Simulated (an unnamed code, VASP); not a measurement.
# ZrSeS: VASP beside the unnamed code

Wanted: the spread between two codes on one cell, functional and k mesh. Of the first pair: The structure shown is the start of the unnamed-code relaxation below; VASP solves that cell, so the two are compared at the walk's first step.

Calculated with the unnamed code; plane waves, with VASP 6.6.1 beside it; PBEsol.

**1. The structure**

The cell holds 3 atoms: 1 Zr, 1 S and 1 Se. Its edges and angles: a = 3.750 Å, b = 3.750 Å, c = 30.000 Å, α = 90.0°, β = 90.0°, γ = 120.0°. Vacuum lies along c. The height across the vacuum is the one that the program set for its solve, not the one typed.

**2. The unnamed code: relaxation, PBEsol**

The unnamed code runs on its PAW soft_1 files.

The two programs are compared at the cell with which this relaxation starts, whose forces are those of its first step.

Contents of input.yaml:

```yaml
crystal:
  lattice:
    - [3.75, 0.0, 0.0]
    - [-1.875, 3.2476, 0.0]
    - [0.0, 0.0, 20.0]
  atoms:
    - { symbol: Zr, position: [0.0, 0.0, 0.5] }
    - { symbol: S, position: [0.333333, 0.666667, 0.575] }
    - { symbol: Se, position: [0.666667, 0.333333, 0.42] }
  periodic: [true, true, false]
kpoints:
  mp_grid: { grid: [6, 6, 1] }
hamiltonian:
  xc: pbesol
  pseudopotentials: { kind: paw, paw: { folder: soft_1 }, xc_functional: pbe }
scf:
  occupations: { method: gaussian, width: 0.1 }
output:
  forces: true
  stress: true
  eigenvalues: true
relax:
  adjacent_minimum: "off"
  f_tol: 0.05
  max_steps: 80
  cell: { stress_2d_tol: 0.02 }
```

Command:

```sh
$ dft run input.yaml --threads 4 --pin off --max-ram 16384MiB --backend cpu --events-out ev --progress --plain --runs-dir out
```

Numbers of over 12 decimals in the logs are rounded to 6 here.

The program printed:

```text
Warning: crystal.periodic: the lattice vector that does not repeat stood 0.000° off the slab's normal, 20.000 Å along it as the deck builds it. The run solves the slab on a vector along the normal, 30.000 Å long, with every atom where it was (on the deck's vector they left 16.90 Å outside them, and the widest stretch free of ions among them is 1.60 Å). A fractional position that the run reports is one of the run's ce [...]
Warning: the atoms were moved onto the symmetric positions of the space group found under crystal.symmetry.tolerance 1.0e-5 (fractional; no operation is sought that the atoms, as they stand in a round, miss by more than twice it, and no atom is moved by as much as it), and the run uses the moved positions. Before a round's move an operation carried an atom to 3.75e-6 Å from where it should land, the largest such dist [...]
The last accepted step is kept in <dir> (removed where the run ends without a failure and the disk answers)
[...]
SCF iter   9: F=—  HF=-10442.082705 eV  |F-HF|=—  |Δ(HF+E_count)|=   7.67e-5  Δρ=1.94e-6  dr2=5.41e-8  ethr=3.88e-9  ⟨swp⟩=2.6  Hψ=226  notcnv=0
SCF iter  10: F=—  HF=-10442.082705 eV  |F-HF|=—  |Δ(HF+E_count)|=  4.11e-10  Δρ=7.61e-7  dr2=1.61e-9  ethr=1.59e-10  ⟨swp⟩=3.7  Hψ=318  notcnv=0
SCF iter  11: F=—  HF=-10442.082705 eV  |F-HF|=—  |Δ(HF+E_count)|=   1.86e-9  Δρ=2.16e-7  dr2=1.39e-10  ethr=4.72e-12  ⟨swp⟩=3.3  Hψ=308  notcnv=0
SCF iter  12: F=—  HF=-10442.082705 eV  |F-HF|=—  |Δ(HF+E_count)|=  6.51e-10  Δρ=1.08e-7  dr2=2.00e-10  ethr=1.00e-12  ⟨swp⟩=2.6  Hψ=227  notcnv=0
SCF iter  13: F=—  HF=-10442.082705 eV  |F-HF|=—  |Δ(HF+E_count)|=  1.82e-11  Δρ=3.62e-8  dr2=1.75e-11  ethr=1.00e-12  ⟨swp⟩=2.4  Hψ=199  notcnv=0
SCF iter  14: F=-10442.082705 eV  HF=-10442.082705 eV  |F-HF|=9.09e-12  |Δ(HF+E_count)|=  7.28e-11  Δρ=1.11e-8  dr2=1.43e-12  ethr=1.00e-12  ⟨swp⟩=11.9  Hψ=966  notcnv=0
the search or the solves at the SCF's close seem to have found levels that the self-consistency loop had missed (the run counts 1). By its estimate they hold under 1e-12 electrons; where the run keeps them, the occupations were computed again with them
SCF 3 converged in 14 iterations: F = -10442.082705 eV  dr2 = 1.43e-12
relax step   3: F+E_penalty+E_count = -10442.08270517 eV  Δ(F+E_penalty+E_count) = -9.848e-2 eV  max|allowed force component| = 1.103e-1 eV/Å  Δτ_max = 0.0655 Å  P = -0.441 N/m  Ω = 356.365 Å³  energy of the carried Pulay correction = +1.200e-4 eV  fix = [c, alpha, beta]  reactions: c -0.000 N/m  (14 SCF iters, accepted)
[...]
relax step   4: F+E_penalty+E_count = -10442.08393492 eV  Δ(F+E_penalty+E_count) = -1.230e-3 eV  max|allowed force component| = 2.769e-2 eV/Å  Δτ_max = 0.0075 Å  P = +0.005 N/m  Ω = 354.741 Å³  energy of the carried Pulay correction = +1.420e-4 eV  fix = [c, alpha, beta]  reactions: c +0.000 N/m  (6 SCF iters, dr2 threshold 3.00e-7 eV, accepted)
[...]
relax step   5: F+E_penalty+E_count = -10442.08377247 eV  Δ(F+E_penalty+E_count) = +1.625e-4 eV  max|allowed force component| = 2.750e-2 eV/Å  Δτ_max = 0.0000 Å  P = +0.005 N/m  Ω = 354.741 Å³  fix = [c, alpha, beta]  reactions: c +0.000 N/m  stress off target by 5.00e-3 N/m on what of the cell is left free  SCF on the basis re-selected at this cell (its energy is not comparable with the rows above)  (9 SCF iters)
basis re-selected at this cell: Δ(F+E_penalty+E_count) = +1.625e-4 eV, ΔP = +0.000 N/m vs the last step (what re-selecting the basis moved, of the pressure what is left beyond the Pulay correction that the steps carried, after the strain that the cell walked since its last selection, with what the two solves' SCF thresholds leave and, on support functions, any second-order correction that the steps lacked; it is no measure of the basis error at this ecutwfc). The dense FFT grid was sized anew with the basis: this SCF ran on 25×25×216 points, the steps before it on 27×27×216, so part of this shift can come from that change (see relax.cell in the input reference). [rest of the remark cut]
SCF converged after 9 iterations
Free energy (F): -10442.083772 eV
Harris-Foulkes:  -10442.083772 eV  (|F-HF|=6.55e-11)
Internal energy: -10442.083772 eV  (E = F + TS)
E sigma→0 (E₀):  -10442.083772 eV
Entropy (-TS):   -0.000001 eV (-0.000 meV/atom)
Fermi energy:    -5.505456 eV
--- Per-component energies (eV) ---
  E_band       = -1003.895524
  E_kinetic    = 532.450448
  E_local      = -57186.518775  (includes V_loc(G=0)·N_el)
  E_nonlocal   = -243.755894
  E_hartree    = 28271.732877
  E_xc         = -326.728746
  E_vxc        = -355.802176  (∫ρ·V_xc dr)
  E_paw        = -5587.920861  (= ΣΔE_a)
  E_vpaw       = -293.734395  (= ΣTr[D̂ρ^β])
  E_aug_tail   = -0.000396  (compensation charges beyond the density's cutoff)
  E_ewald      = 24097.421452
  E_core_change = 1.236122  (= ΣΔE_core)
  E_smearing   = -0.000001  (= −TS)
  E_closure    = -0.000000  (closes the sum)
  Σ components = -10442.083772   (vs F -10442.083772, Δ=0.00e0)
--- Forces (eV/Å), atoms counted from 1 ---
  atom   1  Zr     0.00000000    -0.00000000     0.00614142
  atom   2  S      0.00000000    -0.00000000     0.02135933
  atom   3  Se    -0.00000000     0.00000000    -0.02750106
  max |Σ_I F_I| component: 3.09e-7 eV/Å
--- 2D stress c σ (N/m, compression-positive) ---
        0.004996       0.000000      -0.000000
        0.000000       0.004996      -0.000000
       -0.000000      -0.000000       0.000000
  P = ½ c Tr σ = 0.0050 N/m
--- Band table (eV; the first three rows and the last of 7) ---
  k-point 0: bands = ["-54.9391", "-52.4474", "-52.4474", "-52.4394", "-52.4394", "-52.4346", "-33.0471", "-32.9021", "-32.9021", "-18.7682", "-17.6949", "-10.0095", "-8.7494", "-8.7494", "-7.0230", "-5.8058", "-5.8058", "-4.6149", "-4.6149", "-3.7943", "-0.9711"]
  k-point 1: bands = ["-54.9350", "-52.4472", "-52.4471", "-52.4394", "-52.4394", "-52.4345", "-33.0328", "-32.9659", "-32.9157", "-18.5028", "-17.7072", "-9.6801", "-9.2226", "-8.6211", "-7.4362", "-6.5622", "-6.4670", "-4.6217", "-3.8197", "-3.3630", "-1.8499"]
  k-point 2: bands = ["-54.9268", "-52.4468", "-52.4465", "-52.4393", "-52.4393", "-52.4343", "-33.0919", "-33.0026", "-32.9429", "-17.9985", "-17.6478", "-9.9023", "-9.1656", "-8.5936", "-8.5288", "-6.9597", "-6.8670", "-5.0317", "-3.1486", "-2.8908", "-1.1218"]
  k-point 6: bands = ["-54.9206", "-52.4469", "-52.4457", "-52.4395", "-52.4390", "-52.4341", "-33.0792", "-33.0689", "-32.9816", "-17.6655", "-17.5074", "-9.6243", "-9.3595", "-9.2890", "-8.0804", "-7.8703", "-7.8005", "-3.8624", "-3.3064", "-3.0425", "-1.1231"]
--- Relaxed structure (4 steps of the walk, 3 accepted, 1 SCFs on fresh bases) ---
  F+E_penalty+E_count = -10442.08377247 eV   max|allowed force component| = 2.750e-2 eV/Å   (the final SCF, on the basis selected at the relaxed cell)
  cell:  # Å, volume = 354.7409 Å³
    - [3.695130, 0.0, 0]
    - [-1.847565, 3.200076, 0]
    - [0, 0, 30.0]
  atoms:
    - { symbol: Zr, position: [0, 0, 0.334899] }
    - { symbol: S, position: [0.333333, 0.666667, 0.380993] }
    - { symbol: Se, position: [0.666667, 0.333333, 0.280775] }
```

It took 12 s on 4 threads of Arm Neoverse V1, shared host; peak memory 0.63 GiB.

Reading the cycles: dr2 is the Hartree energy of the density residual (eV), the measure of convergence; HF is the Harris–Foulkes estimate of the energy, which meets the free energy F at convergence.

**3. VASP: single point, PBEsol, start cell, pair 1**

The same cell, functional, mesh and smearing now go to VASP, with its own data sets.

Lines of VASP's logs that name or quote its potential files are left out.

Contents of INCAR:

```
SYSTEM = ZrSeS
PREC = Accurate
ENCUT = 400
EDIFF = 1E-06
NELM = 120
ISMEAR = 0
SIGMA = 0.1
LREAL = .FALSE.
ALGO = Normal
GGA = PS
NBANDS = 18
LASPH = .TRUE.
LORBIT = 11
LWAVE = .FALSE.
LCHARG = .FALSE.
ISIF = 2
LDIPOL = .TRUE.
IDIPOL = 3
DIPOL = 0.5 0.5 0.332
LVHAR = .TRUE.
GGA_COMPAT = .FALSE.
EFERMI = MIDGAP
NELMDL = -8
KPAR = 2
```

Contents of POSCAR:

```
ZrSeS
1.0
    3.7500030000      0.0000000000      0.0000000000
   -1.8750010000      3.2475980000      0.0000000000
    0.0000000000      0.0000000000     30.0000000000
Zr S Se
1 1 1
Direct
    0.0000000000      0.0000000000      0.3333333333
    0.3333331931      0.6666665640      0.3833333333
    0.6666665402      0.3333334360      0.2800000000
```

Contents of KPOINTS:

```
Automatic mesh
0
Gamma
6 6 1
0 0 0
```

The projector-augmented-wave data sets are Zr_sv, S and Se (PBE family, release 64).

Command:

```sh
$ mpirun -np 2 vasp_std
```

The program printed:

```text
[banner, memory and clock lines left out]
running    2 mpi-ranks, on    1 nodes
 distrk:  each k-point on    1 cores,    2 groups
 distr:  one band on    1 cores,    1 groups

 POSCAR found type information on POSCAR ZrS Se
 POSCAR found :  3 types and       3 ions
|                                                                             |
|               ----> ADVICE to this user running VASP <----                  |
|                                                                             |
|     You enforced a specific xc type in the INCAR file but a different       |
|     [... a line on the potential file left out ...]
|     I HOPE YOU KNOW WHAT YOU ARE DOING!                                     |
|                                                                             |

 LDA part: xc-table for (Slater+PW92), standard interpolation
 POSCAR, INCAR and KPOINTS ok, starting setup
 FFT: planning ... GRIDC
 FFT: planning ... GRID_SOFT
 FFT: planning ... GRID
 WAVECAR not read
 entering main loop
       N       E                     dE             d eps       ncg     rms          rms(c)
DAV:   1     0.132858755451E+03    0.13286E+03   -0.91653E+03   332   0.788E+02
DAV:   2    -0.541749077951E+01   -0.13828E+03   -0.13523E+03   322   0.193E+02
DAV:   3    -0.231981400197E+02   -0.17781E+02   -0.17743E+02   478   0.599E+01
DAV:   4    -0.234902644022E+02   -0.29212E+00   -0.29155E+00   338   0.862E+00
DAV:   5    -0.235062005891E+02   -0.15936E-01   -0.15927E-01   432   0.146E+00
DAV:   6    -0.235063234498E+02   -0.12286E-03   -0.12283E-03   360   0.172E-01
DAV:   7    -0.235063272610E+02   -0.38112E-05   -0.38109E-05   400   0.234E-02
DAV:   8    -0.235063273278E+02   -0.66739E-07   -0.66643E-07   352   0.371E-03    0.137E+01
DAV:   9    -0.216155416026E+02    0.18908E+01   -0.63242E+00   280   0.138E+01    0.609E+00
DAV:  10    -0.215317898344E+02    0.83752E-01   -0.61260E-01   346   0.422E+00    0.233E+00
DAV:  11    -0.215268459690E+02    0.49439E-02   -0.77181E-02   320   0.161E+00    0.610E-01
DAV:  12    -0.215255837041E+02    0.12623E-02   -0.61809E-03   356   0.568E-01    0.331E-01
DAV:  13    -0.215246743080E+02    0.90940E-03   -0.19100E-03   360   0.311E-01    0.134E-01
DAV:  14    -0.215246722747E+02    0.20333E-05   -0.16936E-04   336   0.860E-02    0.378E-02
[...]
DAV:  19    -0.215249722278E+02   -0.68175E-04   -0.10536E-06   288   0.522E-03    0.497E-03
DAV:  20    -0.215250376373E+02   -0.65410E-04   -0.42862E-06   312   0.783E-03    0.211E-03
DAV:  21    -0.215250603316E+02   -0.22694E-04   -0.10843E-06   276   0.318E-03    0.134E-03
DAV:  22    -0.215250738003E+02   -0.13469E-04   -0.41180E-07   254   0.187E-03    0.602E-04
DAV:  23    -0.215250849872E+02   -0.11187E-04   -0.31289E-07   246   0.144E-03    0.417E-04
DAV:  24    -0.215250910267E+02   -0.60395E-05   -0.21156E-07   252   0.110E-03    0.311E-04
DAV:  25    -0.215250940138E+02   -0.29871E-05   -0.71409E-08   238   0.724E-04    0.225E-04
DAV:  26    -0.215250945554E+02   -0.54157E-06   -0.47858E-09   196   0.248E-04
   1 F= -.21525095E+02 E0= -.21525094E+02  d E =-.142656E-06
```

From OUTCAR (step 3):

```text
ion  position               nearest neighbor table
   1  0.000  0.000  0.333-   2 2.63   2 2.63   2 2.63   3 2.69   3 2.69   3 2.69
   2  0.333  0.667  0.383-   1 2.63   1 2.63   1 2.63
   3  0.667  0.333  0.280-   1 2.69   1 2.69   1 2.69

  LATTYP: Found a hexagonal cell.
 ALAT       =     3.7500030000
 C/A-ratio  =     7.9999936000

 Subroutine GETGRP returns: Found  6 space group operations
 (whereof  6 operations were pure point group operations)

The static configuration has the point symmetry C_3v.

 Found      7 irreducible k-points:

   k-points           NKPTS =      7   k-points in BZ     NKDIM =      7   number of bands    NBANDS=     18

   dimension x,y,z NGX =    24 NGY =   24 NGZ =  196
   dimension x,y,z NGXF=    48 NGYF=   48 NGZF=  392

   ENCUT  =  400.0 eV  29.40 Ry    5.42 a.u.   6.12  6.12 48.92*2*pi/ulx,y,z

   NELECT =      24.0000    total number of electrons

 k-points in reciprocal lattice and weights: Automatic mesh
   0.00000000  0.00000000  0.00000000       0.028
   0.16666667  0.00000000  0.00000000       0.167
   0.33333333  0.00000000  0.00000000       0.167
   0.50000000  0.00000000  0.00000000       0.083
   0.16666667  0.16666667  0.00000000       0.167
   0.33333333  0.16666667  0.00000000       0.333
   0.33333333  0.33333333  0.00000000       0.056

 dipolmoment           0.000000      0.000000      0.023486 electrons x Angstroem

 average (electrostatic) potential at core
       1 -87.9645       2 -94.5369       3 -61.0936

 E-fermi :  -3.6223

 k-point     1 :       0.0000    0.0000    0.0000
  band No.  band energies     occupation
    ...
      8      -6.4314      2.00000
      9      -6.4314      2.00000
     10      -4.9829      2.00000
     11      -3.9494      2.00000
     12      -3.9494      2.00000
     13      -2.6477      0.00000
     14      -2.6477      0.00000
     15      -2.0139      0.00000
     16       0.6810      0.00000
     17       0.6810      0.00000
    ...

 k-point     2 :       0.1667    0.0000    0.0000
  band No.  band energies     occupation
    ...
      8      -6.9231      2.00000
      9      -6.3133      2.00000
     10      -5.4548      2.00000
     11      -4.5841      2.00000
     12      -4.5525      2.00000
     13      -2.6936      0.00000
     14      -1.9406      0.00000
     15      -1.5670      0.00000
     16      -0.0956      0.00000
     17       0.5803      0.00000
    ...

 k-point     3 :       0.3333    0.0000    0.0000
  band No.  band energies     occupation
    ...
      8      -7.0662      2.00000
      9      -6.4885      2.00000
     10      -6.2530      2.00000
     11      -4.9885      2.00000
     12      -4.9418      2.00000
     13      -3.1115      0.00000
     14      -1.3072      0.00000
     15      -1.0444      0.00000
     16       0.5755      0.00000
     17       0.7770      0.00000
    ...

  Total       -2.0969795     -2.0969797     -2.0283973     -0.0000003     -0.0000000     -0.0000000
  in kB       -9.1958025     -9.1958033     -8.8950516     -0.0000014     -0.0000000     -0.0000000
  external PRESSURE =      -9.0955525 kB  Pullay stress =       0.0000000 kB

  energy-cutoff  :      400.00
  volume of cell :      365.36
      direct lattice vectors                 reciprocal lattice vectors
     3.750003000  0.000000000  0.000000000     0.266666453  0.153959901  0.000000000
    -1.875001000  3.247598000  0.000000000     0.000000000  0.307919884  0.000000000
     0.000000000  0.000000000 30.000000000     0.000000000  0.000000000  0.033333333

 POSITION                                       TOTAL-FORCE (eV/Angst)
 -----------------------------------------------------------------------------------
      0.00000      0.00000     10.00000         0.000000     -0.000000      0.981009
     -0.00000      2.16506     11.50000        -0.000000     -0.000000     -1.146806
      1.87500      1.08253      8.40000        -0.000000      0.000000      0.165797
 -----------------------------------------------------------------------------------
    total drift:                                0.000415      0.000055     -0.000542

  FREE ENERGIE OF THE ION-ELECTRON SYSTEM (eV)
  ---------------------------------------------------
  free  energy   TOTEN  =       -21.5250945554 eV

  energy  without entropy=      -21.5250944127  energy(sigma->0) =      -21.52509448

 vacuum level on the upper side and lower side of the slab         2.230         1.881

 total charge
# of ion       s       p       d       tot
------------------------------------------
    1        2.168   6.006   1.413   9.587
    2        1.339   2.353   0.000   3.692
    3        1.463   2.396   0.027   3.885
--------------------------------------------------
tot          4.970  10.755   1.440  17.165

[... 3 further parts left out ...]
```

The gap is read on the k-mesh alone, so it is an upper bound where the band edges lie off the mesh. The PAW data sets were made with PBE, which is usual practice but a small mismatch for other functionals.

**4. Side by side**

Known differences besides the potentials themselves: the unnamed code cuts the interaction across the vacuum, VASP repeats the sheet with a dipole correction (LDIPOL); the data sets hold 34 valence electrons in the unnamed code (on its PAW soft_1 files) and 24 in VASP; the unnamed code makes its cores anew for this functional, VASP keeps those of its PBE data sets; the unnamed code takes its cutoff from its data sets, VASP runs at 400 eV. Total energies have different zeros and are not compared.

Forces (eV/Å; atoms numbered as in POSCAR):

| atom | unnamed code x, y, z | VASP x, y, z |
| --- | --- | --- |
| Zr1 | 0.000, 0.000, 0.972 | 0.000, 0.000, 0.981 |
| S2 | 0.000, 0.000, -1.163 | 0.000, 0.000, -1.147 |
| Se3 | 0.000, 0.000, 0.191 | 0.000, 0.000, 0.166 |

The forces differ by 11 meV/Å r.m.s., which is 2.1 % of the r.m.s. force of 0.506 eV/Å (both taken over all components). Where the cell holds vacuum, a pressure given here is an average over it and none of the material.

**5. The unnamed code: relaxation, PBEsol**

This run makes the geometry at which the two programs are then compared.

The structure compared here is the end of the unnamed-code relaxation.

This is the run of step 2 again, met here at its other cell.

**6. VASP: single point, PBEsol, relaxed cell, pair 2**

The same cell, functional, mesh and smearing now go to VASP, with its own data sets.

INCAR is that of step 3.

Contents of POSCAR:

```
ZrSeS
1.0
    3.6951295221      0.0000000000      0.0000000000
   -1.8475647610      3.2000760364      0.0000000000
    0.0000000000      0.0000000000     30.0000000000
Zr S Se
1 1 1
Direct
    0.0000000000      0.0000000000      0.3348986499
    0.3333333333      0.6666666667      0.3809929149
    0.6666666667      0.3333333333      0.2807751019
```

KPOINTS is that of step 3.

Command:

```sh
$ mpirun -np 2 vasp_std
```

The program printed:

```text
[banner, memory and clock lines left out]
running    2 mpi-ranks, on    1 nodes
[...]
[... a notice as in an earlier step ...]

 LDA part: xc-table for (Slater+PW92), standard interpolation
 POSCAR, INCAR and KPOINTS ok, starting setup
[...]
entering main loop
       N       E                     dE             d eps       ncg     rms          rms(c)
DAV:   1     0.132884238900E+03    0.13288E+03   -0.91172E+03   340   0.785E+02
DAV:   2    -0.638039080980E+01   -0.13926E+03   -0.13673E+03   358   0.194E+02
DAV:   3    -0.231323911082E+02   -0.16752E+02   -0.16722E+02   446   0.594E+01
DAV:   4    -0.234208949298E+02   -0.28850E+00   -0.28798E+00   368   0.795E+00
[...]
DAV:  24    -0.216213387606E+02   -0.32481E-05   -0.60674E-08   240   0.786E-04    0.259E-04
DAV:  25    -0.216213434386E+02   -0.46780E-05   -0.16712E-07   248   0.926E-04    0.288E-04
DAV:  26    -0.216213443185E+02   -0.87989E-06   -0.13861E-08   224   0.371E-04
   1 F= -.21621344E+02 E0= -.21621344E+02  d E =-.820701E-06
```

From OUTCAR (step 6):

```text
  Total        0.0219545      0.0219545      0.1014339      0.0000000      0.0000000     -0.0000000
  in kB        0.0991567      0.0991567      0.4581233      0.0000000      0.0000000     -0.0000000
  external PRESSURE =       0.2188123 kB  Pullay stress =       0.0000000 kB

 POSITION                                       TOTAL-FORCE (eV/Angst)
 -----------------------------------------------------------------------------------
      0.00000      0.00000     10.04696         0.000000      0.000000      0.011918
     -0.00000      2.13338     11.42979         0.000000      0.000000      0.042191
      1.84756      1.06669      8.42325        -0.000000      0.000000     -0.054110
 -----------------------------------------------------------------------------------
    total drift:                               -0.000000     -0.000000     -0.000055

  FREE ENERGIE OF THE ION-ELECTRON SYSTEM (eV)
  ---------------------------------------------------
  free  energy   TOTEN  =       -21.6213443185 eV

  energy  without entropy=      -21.6213434978  energy(sigma->0) =      -21.62134391

[... 1 part as in an earlier step ...]

[... 2 further parts left out ...]
[key lines of the parts left out:]
E-fermi :  -3.4068
```

The run ends at a pressure of 0.02 GPa, with forces up to 0.054 eV/Å.

[end of part 1 of 2]

[Lines on the potential files, build, host, timing and source positions are cut from VASP's logs without a mark.]

[Logs are printed without paths, hosts, clocks, repeated set-up lines and the standing remarks that a program may print on its own settings, such as how far it seeks lower states.]

[Hosts, paths, dates, database ids (printed as entryN), source tags and the programs' standing remarks are cut or masked in the printed files.]

[VASP runs that did not converge can be left out without a line of their own.]
